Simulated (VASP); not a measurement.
A run of VASP 6.6.1 is set up as follows.

File INCAR:

```
AGGAC = 0.0
ALGO = Normal
EDIFF = 1E-6
EDIFFG = -0.02
ENCUT = 600
GGA = MK
IBRION = 2
ISIF = 3
ISMEAR = -1
LASPH = T
LCHARG = F
LREAL = F
LUSE_VDW = T
LWAVE = F
NELM = 80
NSW = 60
PARAM1 = 0.1234
PARAM2 = 0.711357
PREC = Accurate
SIGMA = 0.05
ZAB_VDW = -1.8867
```

File KPOINTS:

```
k-points
0
Gamma
  3 3 7
```

The input POSCAR:

```
Be2Al5
1.0
    6.4105600000      0.0000000000      0.0000000000
    0.0000000000      6.4105600000      0.0000000000
    0.0000000000      0.0000000000      2.6880600000
Be Al
2 5
Direct
    0.5000000000      0.0000000000      0.0000000000
    0.0000000000      0.5000000000      0.0000000000
    0.7906600000      0.7906600000      0.5000000000
    0.2093400000      0.2093400000      0.5000000000
    0.2093400000      0.7906600000      0.5000000000
    0.7906600000      0.2093400000      0.5000000000
    0.5000000000      0.5000000000      0.5000000000
```

Potentials or basis: VASP PAW PBE potentials, release 64 (Be, Al).

The run is started by

```console
$ cat potpaw_PBE.64/Be/POTCAR potpaw_PBE.64/Al/POTCAR > POTCAR
$ mpirun -np 1 vasp_std > vasp.out
```

Task: What does it give for the relaxed cell?

Result: a = 6.365 Å, b = 6.365 Å, c = 2.734 Å, α = 90.00°, β = 90.00°, γ = 90.00°.

Task: Estimate the relaxed volume.

Result: 15.82 Å³/atom.

Task: What does it give for the space group after relaxing (to 0.05 Å)?

Result: P4/mmm (No. 123).

Step by step:
```
step  energy change (eV)  largest force (eV/Å)  pressure (GPa)  volume (Å³)
   1              0.0000                0.0445            0.42       110.47
   2             -0.0019                0.0320           -0.05       111.14
   3             -0.0022                0.0250           -0.31       111.51
   4             -0.0041                0.0161           -0.42       111.59
   5             -0.0087                0.0269           -0.65       111.82
   6             -0.0107                0.0338           -0.34       111.31
   7             -0.0109                0.0371           -0.21       111.10
   8             -0.0113                0.0269           -0.12       110.96
   9             -0.0115                0.0137            0.00       110.76
```

Caveat: the PAW data sets were made with another functional, which shifts forces and pressure a little.

The rev-vdW-DF2 cell relaxation behind this (7 atoms in its input) took 5 min on one MPI rank of Intel Xeon 6975P-C (Granite Rapids). The host was shared with other jobs, which can slow a run.

A second look at the settings:

The output of the VASP run above holds a warning:

```
Your highest band is occupied at some k-points! Unless you are
performing a calculation for an insulator or semiconductor, without
unoccupied bands, you have included TOO FEW BANDS!! Please increase
the parameter NBANDS in file INCAR to ensure that the highest band
is unoccupied at all k-points. It is always recommended to include
a few unoccupied bands to accelerate the convergence of
molecular-dynamics runs (even for insulators or semiconductors),
since the presence of unoccupied bands improves wavefunction
prediction and helps to suppress 'band-crossings'.
```

With 13 bands the highest one wasn't always empty. A run without an empty band can't tell whether further states should be occupied, and if they should, its results are off.

The run was repeated with this line in the INCAR, all else as before:

```
NBANDS = 19
```

The warning no longer appears.

|  | first run | second run |
| --- | --- | --- |
| relaxed volume per atom (Å³) | 15.82 | 15.82 |
| relaxed length of the first cell vector (Å) | 6.365 | 6.364 |
| relaxed length of the third cell vector (Å) | 2.734 | 2.734 |

Here the values hardly move, which could only be known by checking.

Both runs used VASP 6.6.1, the later one in a build with local bug fixes. The second took 27 min on one core of an Intel Xeon Platinum 8375C, on a shared host.
